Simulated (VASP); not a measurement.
# Sn3Se (Fm-3m) in VASP: a series of runs, part 2 of 2

VASP 6.6.1. The steps go on from the part before.

**3. Vibrations by perturbation theory, PBEsol**

Contents of INCAR:

```
SYSTEM = Sn3Se
PREC = Accurate
ENCUT = 520
EDIFF = 1E-8
ISMEAR = -1
SIGMA = 0.05
LREAL = .False.
LASPH = .True.
NELM = 80
ALGO = Normal
ISIF = 2
LWAVE = .False.
LCHARG = .True.
GGA = PS
IBRION = 8
NSW = 1
```

Contents of KPOINTS:

```
regular mesh
0
Gamma
  6 6 6
  0 0 0
```

Contents of POSCAR:

```
Sn3Se
1.0
    0.0000000000      3.7331380000      3.7331380000
    3.7331380000      0.0000000000      3.7331380000
    3.7331380000      3.7331380000      0.0000000000
Sn Se
3 1
Direct
    0.5000000000      0.5000000000      0.5000000000
    0.7500000000      0.7500000000      0.7500000000
    0.2500000000      0.2500000000      0.2500000000
    0.0000000000      0.0000000000      0.0000000000
```

Potentials or basis: VASP PAW PBE potentials, release 64 (Sn_d, Se).

Launch:

```
> cat potpaw_PBE.64/Sn_d/POTCAR potpaw_PBE.64/Se/POTCAR > POTCAR
> mpirun -np 1 vasp_std > vasp.out
```

OUTCAR:

```text
SYSTEM = Sn3Se
   PREC = Accurate
   ENCUT = 520
   EDIFF = 1E-8
   ISMEAR = -1
   LREAL = .False.
   LASPH = .True.
   NELM = 80
   ISIF = 2
   GGA = PS
   IBRION = 8
   NSW = 1

 ion  position               nearest neighbor table
   1  0.500  0.500  0.500-   3 3.23   3 3.23   3 3.23   2 3.23   2 3.23   2 3.23   3 3.23   2 3.23

   2  0.750  0.750  0.750-   1 3.23   1 3.23   1 3.23   4 3.23   4 3.23   4 3.23   4 3.23   1 3.23
                             3 3.73   3 3.73   3 3.73   3 3.73   3 3.73   3 3.73
   3  0.250  0.250  0.250-   4 3.23   4 3.23   4 3.23   1 3.23   1 3.23   1 3.23   4 3.23   1 3.23
                             2 3.73   2 3.73   2 3.73   2 3.73   2 3.73   2 3.73
   4  0.000  0.000  0.000-   2 3.23   2 3.23   2 3.23   3 3.23   3 3.23   3 3.23   3 3.23   2 3.23

  LATTYP: Found a face centered cubic cell.
 ALAT       =     7.4662760000

  Lattice vectors:

 A1 = (   0.0000000000,   3.7331380000,   3.7331380000)
 A2 = (   3.7331380000,   0.0000000000,   3.7331380000)
 A3 = (   3.7331380000,   3.7331380000,   0.0000000000)

Analysis of symmetry for initial positions (statically):
=====================================================================
 Subroutine PRICEL returns:
 Original cell was already a primitive cell.

 Routine SETGRP: Setting up the symmetry group for a
 face centered cubic supercell.

 Subroutine GETGRP returns: Found 48 space group operations
 (whereof 48 operations were pure point group operations)
 out of a pool of 48 trial point group operations.

The static configuration has the point symmetry O_h .

Analysis of symmetry for dynamics (positions and initial velocities):
=====================================================================
 Subroutine PRICEL returns:
 Original cell was already a primitive cell.

 Routine SETGRP: Setting up the symmetry group for a
 face centered cubic supercell.

 Subroutine GETGRP returns: Found 48 space group operations
 (whereof 48 operations were pure point group operations)
 out of a pool of 48 trial point group operations.

The dynamic configuration has the point symmetry O_h .

 Subroutine INISYM returns: Found 48 space group operations
 (whereof 48 operations are pure point group operations),
 and found     1 'primitive' translations

----------------------------------------------------------------------------------------

                                     Primitive cell

  volume of cell :     104.0524

  direct lattice vectors                    reciprocal lattice vectors
[... 640 lines left out ...]
  Total       -2.0868438     -2.0868438     -2.0868438     -0.0000000     -0.0000000      0.0000000
  in kB      -32.1327871    -32.1327871    -32.1327871     -0.0000000     -0.0000000      0.0000000
  external PRESSURE =     -32.1327871 kB  Pullay stress =       0.0000000 kB

 VOLUME and BASIS-vectors are now :
 -----------------------------------------------------------------------------
  energy-cutoff  :      520.00
  volume of cell :      104.05
      direct lattice vectors                 reciprocal lattice vectors
     0.000000000  3.733138000  3.733138000    -0.133935579  0.133935579  0.133935579
     3.733138000  0.000000000  3.733138000     0.133935579 -0.133935579  0.133935579
     3.733138000  3.733138000  0.000000000     0.133935579  0.133935579 -0.133935579

 POSITION                                       TOTAL-FORCE (eV/Angst)
 -----------------------------------------------------------------------------------
      3.73314      3.73314      3.73314         0.000000      0.000000      0.000000
      5.59971      5.59971      5.59971        -0.000000     -0.000000     -0.000000
      1.86657      1.86657      1.86657         0.000000      0.000000      0.000000
      0.00000      0.00000      0.00000         0.000000      0.000000      0.000000
 -----------------------------------------------------------------------------------
    total drift:                               -0.000000     -0.000000      0.000000

  FREE ENERGIE OF THE ION-ELECTRON SYSTEM (eV)
  ---------------------------------------------------
  free  energy   TOTEN  =       -16.5840999038 eV

  energy  without entropy=      -16.5521273314  energy(sigma->0) =      -16.56811362

[... ionic steps 2 to 12 ...]

--------------------------------------- Ionic step       13  -------------------------------------------

 Free energy of the ion-electron system (eV)
  ---------------------------------------------------
  ---------------------------------------------------
  free energy    TOTEN  =        -0.08650599 eV

  energy without entropy =       -0.08650600

------------------------ aborting loop because EDIFF is reached ----------------------------------------

 INTERNAL STRAIN TENSOR  FOR ION    4  DIRECTION 1   (eV/Angst):
 -----------------------------------------------------------------------------
    -0.10257  0.00000  0.00000
     0.00000  0.03872 -0.00000
     0.00000 -0.00000  0.03872

 INTERNAL STRAIN TENSOR FOR ION    4 for displacements in x,y,z  (eV/Angst):
          X           Y           Z          XY          YZ          ZX
  --------------------------------------------------------------------------------
  x     0.00000     0.00000     0.00000     0.00000     0.00000     0.00000
  y     0.00000     0.00000     0.00000     0.00000     0.00000     0.00000
  z     0.00000     0.00000     0.00000     0.00000     0.00000     0.00000

 SECOND DERIVATIVES (NOT SYMMETRIZED)
 ------------------------------------
               1X          1Y          1Z          2X          2Y          2Z          3X          3Y          3Z          4X          4Y          4Z
  1X    -2.386403    0.000000    0.000000    0.370990    0.000000    0.000000    0.370990    0.000000    0.000000    1.644423    0.000000    0.000000
  1Y     0.000000   -2.386403    0.000000    0.000000    0.370990    0.000000    0.000000    0.370990    0.000000    0.000000    1.644423    0.000000
  1Z     0.000000    0.000000   -2.386403    0.000000    0.000000    0.370990    0.000000    0.000000    0.370990    0.000000    0.000000    1.644423
  2X     0.371682    0.000000    0.000000   -0.411213    0.000000    0.000000    0.498753    0.000000    0.000000   -0.459222    0.000000    0.000000
  2Y     0.000000    0.371682    0.000000    0.000000   -0.411213   -0.000000    0.000000    0.498753    0.000000    0.000000   -0.459222    0.000000
  2Z     0.000000    0.000000    0.371682    0.000000   -0.000000   -0.411213    0.000000    0.000000    0.498753    0.000000    0.000000   -0.459222
  3X     0.371682    0.000000    0.000000    0.498753    0.000000    0.000000   -0.411213    0.000000    0.000000   -0.459222    0.000000    0.000000
  3Y     0.000000    0.371682    0.000000    0.000000    0.498753    0.000000    0.000000   -0.411213   -0.000000    0.000000   -0.459222    0.000000
  3Z     0.000000    0.000000    0.371682    0.000000    0.000000    0.498753    0.000000   -0.000000   -0.411213    0.000000    0.000000   -0.459222
  4X     1.628698    0.000000    0.000000   -0.467086    0.000000    0.000000   -0.467086    0.000000    0.000000   -0.694525    0.000000    0.000000
  4Y     0.000000    1.628698    0.000000    0.000000   -0.467086    0.000000    0.000000   -0.467086    0.000000    0.000000   -0.694525    0.000000
  4Z     0.000000    0.000000    1.628698    0.000000    0.000000   -0.467086    0.000000    0.000000   -0.467086    0.000000    0.000000   -0.694525

 Eigenvectors and eigenvalues of the dynamical matrix
 ----------------------------------------------------

   1 f  =    2.879490 THz    18.092367 2PiTHz   96.049434 cm-1    11.908607 meV
             X         Y         Z           dx          dy          dz
      3.733138  3.733138  3.733138    -0.764797   -0.167353   -0.000000
      5.599707  5.599707  5.599707     0.147781    0.032338   -0.000000
      1.866569  1.866569  1.866569     0.147781    0.032338   -0.000000
      0.000000  0.000000  0.000000     0.570712    0.124884   -0.000000
[... 71 lines left out ...]
  12 f/i=    1.187006 THz     7.458180 2PiTHz   39.594266 cm-1     4.909061 meV
             X         Y         Z           dx          dy          dz
      3.733138  3.733138  3.733138     0.003493   -0.004241    0.346212
      5.599707  5.599707  5.599707    -0.004497    0.005459   -0.445653
      1.866569  1.866569  1.866569    -0.004497    0.005459   -0.445653
      0.000000  0.000000  0.000000     0.007010   -0.008511    0.694746

--------------------------------------------------------------------------------------------------------

 ELASTIC MODULI CONTR FROM IONIC RELAXATION (kBar)
 Direction    XX          YY          ZZ          XY          YZ          ZX
 --------------------------------------------------------------------------------
 XX          -0.0000      0.0000      0.0000     -0.0000      0.0000      0.0000
 YY           0.0000     -0.0000     -0.0000     -0.0000     -0.0000      0.0000
 ZZ           0.0000     -0.0000     -0.0000      0.0000     -0.0000      0.0000
 XY          -0.0000     -0.0000      0.0000    -16.7853      0.0000      0.0000
 YZ           0.0000     -0.0000     -0.0000      0.0000    -16.7853     -0.0000
 ZX           0.0000      0.0000      0.0000      0.0000     -0.0000    -16.7853
 --------------------------------------------------------------------------------
```

Run time: 12 min. Hardware: 1 thread of Intel Xeon 6975P-C, shared host; peak memory 0.48 GiB.

What came out:

* Highest phonon frequency at Γ, LO-TO splitting left out: 96 cm⁻¹
* Most unstable mode: 40i cm⁻¹

Phonon frequencies in cm⁻¹ (negative: imaginary):
```tsv
q point	frequencies
(0.000, 0.000, 0.000)	-40 -40 -40 0 0 0 46 46 46 96 96 96
```

Caveat: the cell wasn't relaxed at this level first, which shifts response properties; some modes are imaginary; the PAW data sets were made with another functional, which shifts forces and pressure a little; spin-orbit coupling is left out, which moves the levels of the heavy elements.

A second look at the settings:

The output of one of the VASP runs behind these results (Sn3Se, PBEsol, 6×6×6 mesh) holds a warning:

```
Your highest band is occupied at some k-points! Unless you are
performing a calculation for an insulator or semiconductor, without
unoccupied bands, you have included TOO FEW BANDS!! Please increase
the parameter NBANDS in file INCAR to ensure that the highest band
is unoccupied at all k-points. It is always recommended to include
a few unoccupied bands to accelerate the convergence of
molecular-dynamics runs (even for insulators or semiconductors),
since the presence of unoccupied bands improves wavefunction
prediction and helps to suppress 'band-crossings'.
```

With 28 bands the highest one wasn't always empty. A run without an empty band can't tell whether further states should be occupied, and if they should, its results are off.

So the calculation was run again with this line in the INCAR, and nothing else changed:

```
NBANDS = 40
```

The warning no longer appears.

|  | first run | second run |
| --- | --- | --- |
| lowest mode of the calculated cell (cm⁻¹) | -40 | -40 |
| highest mode of the calculated cell (cm⁻¹) | 96 | 96 |

A negative frequency stands for an imaginary one. Here the values hardly move, which could only be known by checking.

Both runs used VASP 6.6.1, the later one in a build with local bug fixes. The second took 11 min on one core of an Intel Xeon Platinum 8259CL, on a shared host.
